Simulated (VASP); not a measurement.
# HPt4 in VASP: further runs

HPt4 is run at these levels: LDA; tasks: relaxation of the atoms.

Program: VASP 6.6.1. These are calculated values, not measurements. Logs are shortened: lines on timing, memory, paths and dates and some standing lists are left out, and cuts for length are marked.

### Step 1. The cell of the first run

The cell holds a slab with vacuum, 5 atoms: a = 2.753 Å, b = 2.753 Å, c = 25.744 Å, α = 90.00°, β = 90.00°, γ = 120.00°.

### Step 2. Relaxation of the atoms, LDA

Contents of INCAR:

```
PREC = Accurate ; ENCUT = 520
EDIFF = 1E-6 ; ISMEAR = 0
SIGMA = 0.1 ; LREAL = False
LASPH = True ; NELM = 60
ALGO = Normal ; ISIF = 2
LWAVE = False ; LCHARG = False
LDIPOL = True ; IDIPOL = 3
DIPOL = 0.5 0.5 0.500 ; GGA = CA
IBRION = 2 ; NSW = 90
EDIFFG = -0.03
```

Contents of KPOINTS:

```
Automatic mesh
0
Gamma
  12 12 1
```

Contents of POSCAR:

```
HPt4
1.0
    2.7531922017      0.0000000000      0.0000000000
   -1.3765961009      2.3843343882      0.0000000000
    0.0000000000      0.0000000000     25.7439160580
Pt H
4 1
Selective dynamics
Direct
    0.6666666667      0.3333333333      0.3301750977  F F F
    0.3333333333      0.6666666667      0.4174956131  F F F
    0.0000000000      0.0000000000      0.5038793259  T T T
    0.6666666667      0.3333333333      0.5913565498  T T T
    0.6666666667      0.3333333333      0.6566146868  T T T
```

Potentials or basis: VASP PAW LDA potentials, release 64 (Pt, H).

Command:

```
$ cat potpaw_LDA.64/Pt/POTCAR potpaw_LDA.64/H/POTCAR > POTCAR
$ mpirun -np 1 vasp_std > vasp.out
```

OUTCAR:

```text
PREC = Accurate
   ENCUT = 520
   EDIFF = 1E-6
   ISMEAR = 0
   LREAL = False
   LASPH = True
   NELM = 60
   ISIF = 2
   GGA = CA
   IBRION = 2
   NSW = 90
   EDIFFG = -0.03

 ion  position               nearest neighbor table
   1  0.667  0.333  0.330-   2 2.75   2 2.75   2 2.75
   2  0.333  0.667  0.417-   3 2.73   3 2.73   3 2.73   1 2.75   1 2.75   1 2.75
   3  0.000  0.000  0.504-   2 2.73   2 2.73   2 2.73   4 2.76   4 2.76   4 2.76
   4  0.667  0.333  0.591-   5 1.68   3 2.76   3 2.76   3 2.76
   5  0.667  0.333  0.657-   4 1.68

  LATTYP: Found a hexagonal cell.
 ALAT       =     2.7531922017
 C/A-ratio  =     9.3505698738

  Lattice vectors:

 A1 = (   2.7531922017,   0.0000000000,   0.0000000000)
 A2 = (  -1.3765961009,   2.3843343882,   0.0000000000)
 A3 = (   0.0000000000,   0.0000000000,  25.7439160580)

Analysis of symmetry for initial positions (statically):
=====================================================================
 Subroutine PRICEL returns:
 Original cell was already a primitive cell.

 Routine SETGRP: Setting up the symmetry group for a
 hexagonal supercell.

 Subroutine GETGRP returns: Found  6 space group operations
 (whereof  6 operations were pure point group operations)
 out of a pool of 24 trial point group operations.

The static configuration has the point symmetry C_3v.

Analysis of symmetry for dynamics (positions and initial velocities):
=====================================================================
 Subroutine PRICEL returns:
 Original cell was already a primitive cell.

 Routine SETGRP: Setting up the symmetry group for a
 hexagonal supercell.

 Subroutine GETGRP returns: Found  6 space group operations
 (whereof  6 operations were pure point group operations)
 out of a pool of 24 trial point group operations.

The dynamic configuration has the point symmetry C_3v.

Analysis of constrained symmetry for selective dynamics:
=====================================================================
 Subroutine PRICEL returns:
 Original cell was already a primitive cell.

 Routine SETGRP: Setting up the symmetry group for a
 hexagonal supercell.

 Subroutine GETGRP returns: Found  6 space group operations
 (whereof  6 operations were pure point group operations)
 out of a pool of 24 trial point group operations.

The constrained configuration has the point symmetry C_3v.

 Subroutine INISYM returns: Found  6 space group operations
 (whereof  6 operations are pure point group operations),
 and found     1 'primitive' translations

----------------------------------------------------------------------------------------

                                     Primitive cell

  volume of cell :     168.9967

  direct lattice vectors                    reciprocal lattice vectors
     2.753192202  0.000000000  0.000000000     0.363214744  0.209702130  0.000000000
    -1.376596101  2.384334388  0.000000000     0.000000000  0.419404260  0.000000000
     0.000000000  0.000000000 25.743916058     0.000000000  0.000000000  0.038844129

  length of vectors
     2.753192202  2.753192202 25.743916058     0.419404260  0.419404260  0.038844129

  position of ions in fractional coordinates (direct lattice)
     0.666666667  0.333333333  0.330175098
     0.333333333  0.666666667  0.417495613
     0.000000000  0.000000000  0.503879326
     0.666666667  0.333333333  0.591356550
     0.666666667  0.333333333  0.656614687

  ion indices of the primitive-cell ions
   primitive index   ion index
                 1           1
                 2           2
                 3           3
                 4           4
                 5           5

----------------------------------------------------------------------------------------

 KPOINTS: Automatic mesh

Automatic generation of k-mesh.
 Grid dimensions read from file:
 generate k-points for:   12   12    1

 Generating k-lattice:

  Cartesian coordinates                     Fractional coordinates (reciprocal lattice)
     0.030267895  0.017475178  0.000000000     0.083333333 -0.000000000  0.000000000
     0.000000000  0.034950355  0.000000000     0.000000000  0.083333333  0.000000000
     0.000000000  0.000000000  0.038844129     0.000000000  0.000000000  1.000000000

  Length of vectors
     0.034950355  0.034950355  0.038844129

  Shift w.r.t. Gamma in fractional coordinates (k-lattice)
     0.000000000  0.000000000  0.000000000

 Subroutine IBZKPT returns following result:
 ===========================================

 Found     19 irreducible k-points:

 Following reciprocal coordinates:
            Coordinates               Weight
  0.000000  0.000000  0.000000      1.000000
  0.083333 -0.000000  0.000000      6.000000
  0.166667 -0.000000  0.000000      6.000000
  0.250000 -0.000000  0.000000      6.000000
  0.333333  0.000000  0.000000      6.000000
  0.416667 -0.000000  0.000000      6.000000
[... 11 lines left out ...]
  0.333333  0.250000  0.000000     12.000000
  0.333333  0.333333  0.000000      2.000000
   k-points           NKPTS =     19   k-points in BZ     NKDIM =     19   number of bands    NBANDS=     24
   number of dos      NEDOS =    301   number of ions     NIONS =      5
   total plane-waves  NPLWV =  76800
   dimension x,y,z NGX =    20 NGY =   20 NGZ =  192
   dimension x,y,z NGXF=    40 NGYF=   40 NGZF=  384
   ions per type =               4   1
   NGX,Y,Z   is equivalent  to a cutoff of  12.08, 12.08, 12.40 a.u.
   NGXF,Y,Z  is equivalent  to a cutoff of  24.15, 24.15, 24.80 a.u.
 SYSTEM =  unknown system
   PREC   = accura    normal or accurate (medium, high low for compatibility)
   ISTART =      0    job   : 0-new  1-cont  2-samecut
   ICHARG =      2    charge: 1-file 2-atom 10-const
   ISPIN  =      1    spin polarized calculation?
   LNONCOLLINEAR =      F non collinear calculations
   LSORBIT =      F    spin-orbit coupling
   LASPH  =      T    aspherical Exc in radial PAW
   ENCUT  =  520.0 eV  38.22 Ry    6.18 a.u.   5.12  5.12 47.87*2*pi/ulx,y,z
   NELM   =     60;   NELMIN=  2; NELMDL= -5     # of ELM steps
   EDIFF  = 0.1E-05   stopping-criterion for ELM
   LREAL  =      F    real-space projection
   EDIFFG = -.3E-01   stopping-criterion for IOM
   NSW    =     90    number of steps for IOM
   IBRION =      2    ionic relax: 0-MD 1-quasi-New 2-CG
   NFREE  =      1    steps in history (QN), initial steepest desc. (CG)
   ISIF   =      2    stress and relaxation
   ISYM   =      2    0-nonsym 1-usesym 2-fastsym
   POTIM  = 0.5000    time-step for ionic-motion
   TEBEG  =    0.0;   TEEND  =   0.0 temperature during run
   PSTRESS=    0.0 pullay stress
   NELECT =      41.0000    total number of electrons
   NUPDOWN=      -1.0000    fix difference up-down
   EMIN   =  10.00;   EMAX   =-10.00  energy-range for DOS
   EFERMI =   0.00;   METHOD = LEGACY
   ISMEAR =     0;   SIGMA  =   0.10  broadening in eV -4-tet -1-fermi 0-gaus
   EFERMI_NEDOS =   21; number of points for ismear=-14 and -15
   IALGO  =     38    algorithm
   IMIX   =      4    mixing-type and parameters
     AMIX     =   0.40;   BMIX     =  1.00
     AMIX_MAG =   1.60;   BMIX_MAG =  1.00
  volume/ion in A,a.u.               =      33.80       228.09
  Fermi-wavevector in a.u.,A,eV,Ry     =   1.021041  1.929488 14.184421  1.042526
  Thomas-Fermi vector in A             =   2.154644
   LORBIT       =      0    0 simple, 1 ext, 2 COOP (PROOUT), +10 PAW based schemes
   GGA     = CA    functional components
   LHFCALC =     F    Hartree Fock is set to
   AEXX    =    0.0000 exact exchange contribution
   IVDW    =     0    specifies the selected vdW correction
   LEPSILON=     F    determine dielectric tensor
   LRPA    =     F    only Hartree local field effects (RPA)
 conjugate gradient relaxation of ions
 non-spin polarized calculation
 Gauss-broadening in eV      SIGMA  =   0.10
  energy-cutoff  :      520.00
  volume of cell :      169.00
 maximum number of plane-waves:      4587
   NGX = 11   NGY = 11   NGZ = 95

 dipolmoment           0.000000      0.000000      0.028278 electrons x Angstroem

--------------------------------------- Ionic step        1  -------------------------------------------

 number of electron      41.0000000 magnetization

 Free energy of the ion-electron system (eV)
  ---------------------------------------------------
  ext. energy  EPLUGINS =         0.00000000
  ---------------------------------------------------
  free energy    TOTEN  =       -32.30034736 eV

  energy without entropy =      -32.26147722  energy(sigma->0) =      -32.28091229

------------------------ aborting loop because EDIFF is reached ----------------------------------------

  FORCE on cell =-STRESS in cart. coord.  units (eV):
  Direction    XX          YY          ZZ          XY          YZ          ZX
  --------------------------------------------------------------------------------------
  -------------------------------------------------------------------------------------
  Total       -3.6203497     -3.6203497     -1.3637444      0.0000000      0.0000000     -0.0000000
  in kB      -34.3228067    -34.3228067    -12.9290094      0.0000000      0.0000000     -0.0000000
  external PRESSURE =     -27.1915409 kB  Pullay stress =       0.0000000 kB
[... 98 lines left out ...]
  FREE ENERGIE OF THE ION-ELECTRON SYSTEM (eV)
  ---------------------------------------------------
  free  energy   TOTEN  =       -32.4197070279 eV

  energy  without entropy=      -32.3810454344  energy(sigma->0) =      -32.40037623

[... ionic steps 4 to 9 ...]

--------------------------------------- Ionic step       10  -------------------------------------------

 number of electron      41.0000001 magnetization

------------------------ aborting loop because EDIFF is reached ----------------------------------------
[... 73 lines left out ...]
--------------------------------------- Ionic step       12  -------------------------------------------

 number of electron      41.0000002 magnetization

 dipolmoment           0.000000      0.000000     -0.037810 electrons x Angstroem

 Free energy of the ion-electron system (eV)
  ---------------------------------------------------
  ext. energy  EPLUGINS =         0.00000000
  ---------------------------------------------------
  free energy    TOTEN  =       -32.42513990 eV

  energy without entropy =      -32.38651103  energy(sigma->0) =      -32.40582546

 E-fermi :   0.5063     XC(G=0):  -5.7868

 val. band max:        0.4963432129   @ k =   0.3333   0.0833   0.0000
 cond. band min:       0.5115449418   @ k =   0.2500  -0.0000   0.0000
 fundamental gap:      0.0152017289
 Fermi energy:         0.5062649389

 k-point     1 :       0.0000    0.0000    0.0000
  band No.  band energies     occupation
      1      -9.3970      2.00000
      2      -8.1911      2.00000
      3      -7.0290      2.00000
      4      -6.8054      2.00000
      5      -5.7045      2.00000
      6      -3.4939      2.00000
[... 502 lines left out ...]
     23       5.4896      0.00000
     24       5.5358      0.00000

------------------------ aborting loop because EDIFF is reached ----------------------------------------

 vacuum level on the upper side and lower side of the slab       (xc-potential included)        -0.519         0.502

  FORCE on cell =-STRESS in cart. coord.  units (eV):
  Direction    XX          YY          ZZ          XY          YZ          ZX
  --------------------------------------------------------------------------------------
  -------------------------------------------------------------------------------------
  Total       -4.4702667     -4.4702667      0.3011533      0.0000000      0.0000000      0.0000000
  in kB      -42.3804645    -42.3804645      2.8550907      0.0000000      0.0000000      0.0000000
  external PRESSURE =     -27.3019461 kB  Pullay stress =       0.0000000 kB
[... 20 lines left out ...]
  FREE ENERGIE OF THE ION-ELECTRON SYSTEM (eV)
  ---------------------------------------------------
  free  energy   TOTEN  =       -32.4251399000 eV

  energy  without entropy=      -32.3865110257  energy(sigma->0) =      -32.40582546

 reached required accuracy - stopping structural energy minimisation

 vacuum level on the upper side and lower side of the slab         5.542         6.585
```

Wall time 5.2 min (1 thread of Intel Xeon 6975P-C (Granite Rapids), shared host); peak memory 0.25 GiB.

Results:

* Free energy: -32.4251 eV
* Energy gained by relaxing: 25.0 meV/atom
* Ionic steps: 12

The path:
```
step  energy change (eV)  largest force on free atoms (eV/Å)  pressure (GPa)
   1              0.0000                              1.9133           -2.72
   2             -0.0933                              1.1478           -2.09
   3             -0.1194                              0.3416           -2.40
   4             -0.1193                              0.3474           -2.39
   5             -0.1230                              0.1295           -2.39
   6             -0.1234                              0.1115           -2.39
   7             -0.1236                              0.1127           -2.45
   8             -0.1237                              0.0652           -2.43
   9             -0.1239                              0.0586           -2.46
  10             -0.1244                              0.0394           -2.55
  11             -0.1248                              0.0393           -2.72
  12             -0.1248                              0.0292           -2.73
```

Final structure:
```yaml
crystal:
  lattice:
    - [2.75319, 0.00000, 0.00000]
    - [-1.37660, 2.38433, 0.00000]
    - [0.00000, 0.00000, 25.74392]
  atoms:
    - { symbol: Pt, position: [0.66667, 0.33333, 0.33018] }
    - { symbol: Pt, position: [0.33333, 0.66667, 0.41750] }
    - { symbol: Pt, position: [0.00000, 0.00000, 0.50540] }
    - { symbol: Pt, position: [0.66667, 0.33333, 0.59498] }
    - { symbol: H, position: [0.66667, 0.33333, 0.65538] }
```

Caveat: the highest band isn't always empty, so the run may have too few bands; spin-orbit coupling is left out, which moves the levels of the heavy elements.

### Step 3. Relaxation of the atoms, LDA

Contents of INCAR:

```
  PREC = Accurate
  ENCUT = 520
  EDIFF = 1E-7
  ISMEAR = 0
  SIGMA = 0.1
  LREAL = F
  LASPH = T
  NELM = 60
  ALGO = Normal
  ISIF = 2
  LWAVE = F
  LCHARG = F
  LDIPOL = T
  IDIPOL = 3
  DIPOL = 0.5 0.5 0.491
  IBRION = 2
  NSW = 90
  EDIFFG = -0.03
```

KPOINTS is that of step 2.

Edit POSCAR of step 2 so:

```diff
@@ -13,2 +13,2 @@
     0.6666666667      0.3333333333      0.5913565498  T T T
-    0.6666666667      0.3333333333      0.6566146868  T T T
+    0.0000000000      0.0000000000      0.6115554970  T T T
```

Potentials or basis: VASP PAW LDA potentials, release 64 (Pt, H).

Command:

```
$ cat potpaw_LDA.64/Pt/POTCAR potpaw_LDA.64/H/POTCAR > POTCAR
$ mpirun -np 1 vasp_std > vasp.out
```

It took 9 min on 1 thread of Intel Xeon 6975P-C (Granite Rapids), shared host; peak memory 0.25 GiB.

The run converged. Its results:

```yaml
Free_energy: -32.4788 eV
Energy_gained_by_relaxing: 96.9 meV/atom
Ionic_steps: 13
```

The path:
| step | energy change (eV) | largest force on free atoms (eV/Å) | pressure (GPa) |
| --- | --- | --- | --- |
| 1 | 0.0000 | 1.8560 | 2.53 |
| 2 | -0.2065 | 1.4679 | 2.15 |
| 3 | -0.3588 | 0.4999 | 1.68 |
| 4 | -0.3602 | 0.6391 | 1.65 |
| 5 | -0.3884 | 0.3839 | 1.18 |
| 6 | -0.4172 | 1.1212 | 0.08 |
| 7 | -0.4314 | 0.9932 | -0.17 |
| 8 | -0.4631 | 0.6355 | -0.87 |
| 9 | -0.4826 | 0.1241 | -2.10 |
| 10 | -0.4831 | 0.1019 | -1.96 |
| 11 | -0.4831 | 0.1189 | -1.92 |
| 12 | -0.4837 | 0.0881 | -1.89 |
| 13 | -0.4843 | 0.0143 | -1.80 |

Final structure:
```
Pt H
1.0
     2.75319    0.00000    0.00000
    -1.37660    2.38433    0.00000
     0.00000    0.00000   25.74392
Pt H
4 1
Direct
  0.66667 0.33333 0.33018
  0.33333 0.66667 0.41750
  0.00000 0.00000 0.50495
  0.66667 0.33333 0.59581
  0.00000 0.00000 0.63235
```

Levels at points of the mesh, in eV from the Fermi level:
```csv
k point,band 18,band 19,band 20,band 21,band 22,band 23
"(0.00, 0.00, 0.00)",-1.67,-1.43,-1.43,-0.77,-0.77,-0.07
"(0.50, 0.00, 0.00)",0.11,0.17,0.35,0.60,1.64,2.65
```

Caveat: the highest band isn't always empty, so the run may have too few bands; spin-orbit coupling is left out, which moves the levels of the heavy elements.

### Step 4. Relaxation of the atoms, LDA

Contents of INCAR:

```
SYSTEM = HPt4
PREC = Accurate
ENCUT = 520
EDIFF = 1E-6
ISMEAR = 0
SIGMA = 0.1
LREAL = .FALSE.
LASPH = .TRUE.
NELM = 60
ALGO = Normal
ISIF = 2
LWAVE = .FALSE.
LCHARG = .FALSE.
LDIPOL = .TRUE.
IDIPOL = 3
DIPOL = 0.5 0.5 0.491
IBRION = 2
NSW = 90
EDIFFG = -0.03
```

Contents of KPOINTS:

```
Automatic mesh
0
G
  12 12 1
  0 0 0
```

Edit POSCAR of step 3 so:

```diff
@@ -13,2 +13,2 @@
     0.6666666667      0.3333333333      0.5913565498  T T T
-    0.0000000000      0.0000000000      0.6115554970  T T T
+    0.3333333333      0.6666666667      0.6115554970  T T T
```

Command:

```
$ cat potpaw_LDA.64/Pt/POTCAR potpaw_LDA.64/H/POTCAR > POTCAR
$ mpirun -np 1 vasp_std > vasp.out
```

It took 6.9 min on 1 thread of Intel Xeon 6975P-C (Granite Rapids), shared host; peak memory 0.26 GiB.

It converged, with:

```
Free energy               : -32.5301 eV
Energy gained by relaxing : 90.8 meV/atom
Ionic steps               : 12
```

The path:
| step | energy change (eV) | largest force on free atoms (eV/Å) | pressure (GPa) |
| --- | --- | --- | --- |
| 1 | 0.0000 | 1.7667 | 2.47 |
| 2 | -0.1895 | 1.4182 | 2.14 |
| 3 | -0.3322 | 0.6257 | 1.72 |
| 4 | -0.3334 | 0.7735 | 1.69 |
| 5 | -0.3638 | 0.5297 | 1.16 |
| 6 | -0.3652 | 0.7348 | 1.05 |
| 7 | -0.3965 | 0.5534 | 0.48 |
| 8 | -0.4487 | 0.0964 | -1.06 |
| 9 | -0.4538 | 0.0636 | -1.60 |
| 10 | -0.4539 | 0.0692 | -1.68 |
| 11 | -0.4540 | 0.0490 | -1.75 |
| 12 | -0.4542 | 0.0043 | -1.72 |

Final structure:
```xyz
5
Lattice="2.7532 0.0000 0.0000 -1.3766 2.3843 0.0000 0.0000 0.0000 25.7439" Properties=species:S:1:pos:R:3 pbc="T T T"
Pt    1.3766    0.7948    8.5000
Pt    0.0000    1.5896   10.7480
Pt    0.0000    0.0000   13.0051
Pt    1.3766    0.7948   15.3258
H     0.0000    1.5896   16.2636
```

Levels at points of the mesh, in eV from the Fermi level:
| k point | band 17 | band 18 | band 19 | band 20 | band 21 | band 22 | band 23 | band 24 |
| --- | --- | --- | --- | --- | --- | --- | --- | --- |
| (0.00, 0.00, 0.00) | -1.62 | -1.62 | -1.40 | -1.40 | -0.77 | -0.77 | -0.07 | -0.07 |
| (0.50, 0.00, 0.00) | 0.07 | 0.18 | 0.35 | 0.46 | 0.60 | 1.36 | 2.68 | 2.95 |

Caveat: the highest band isn't always empty, so the run may have too few bands; spin-orbit coupling is left out, which moves the levels of the heavy elements.

Follow-up:

There is a warning in the output of the VASP runs behind these results:

```
Your highest band is occupied at some k-points! Unless you are
performing a calculation for an insulator or semiconductor, without
unoccupied bands, you have included TOO FEW BANDS!! Please increase
the parameter NBANDS in file INCAR to ensure that the highest band
is unoccupied at all k-points. It is always recommended to include
a few unoccupied bands to accelerate the convergence of
molecular-dynamics runs (even for insulators or semiconductors),
since the presence of unoccupied bands improves wavefunction
prediction and helps to suppress 'band-crossings'.
```

With so few bands the highest one wasn't always empty. A run without an empty band can't tell whether further states should be occupied, and if they should, its results are off.

Each run in the table below was done again with the change shown and all else as before. The warning no longer appears.

| run | change | quantity | first run | second run |
| --- | --- | --- | --- | --- |
| HPt4, LDA, 12×12×1 mesh, EDIFF 1e-06, DIPOL 0.5 0.5 0.5, GGA CA | NBANDS default → 34 | pressure (GPa) | -2.73 | -2.77 |
| HPt4, LDA, 12×12×1 mesh, EDIFF 1e-07, DIPOL 0.5 0.5 0.491 | NBANDS default → 34 | pressure (GPa) | -1.80 | -1.80 |
| HPt4, LDA, 12×12×1 mesh, EDIFF 1e-06, DIPOL 0.5 0.5 0.491 | NBANDS default → 34 | pressure (GPa) | -1.72 | -1.73 |

The values in the table hardly move, which could only be known by checking.

All runs used VASP 6.6.1, the later ones in a build with local bug fixes. The second runs took 7.9 min to 16 min each on one core of an Intel Xeon, on a shared host.
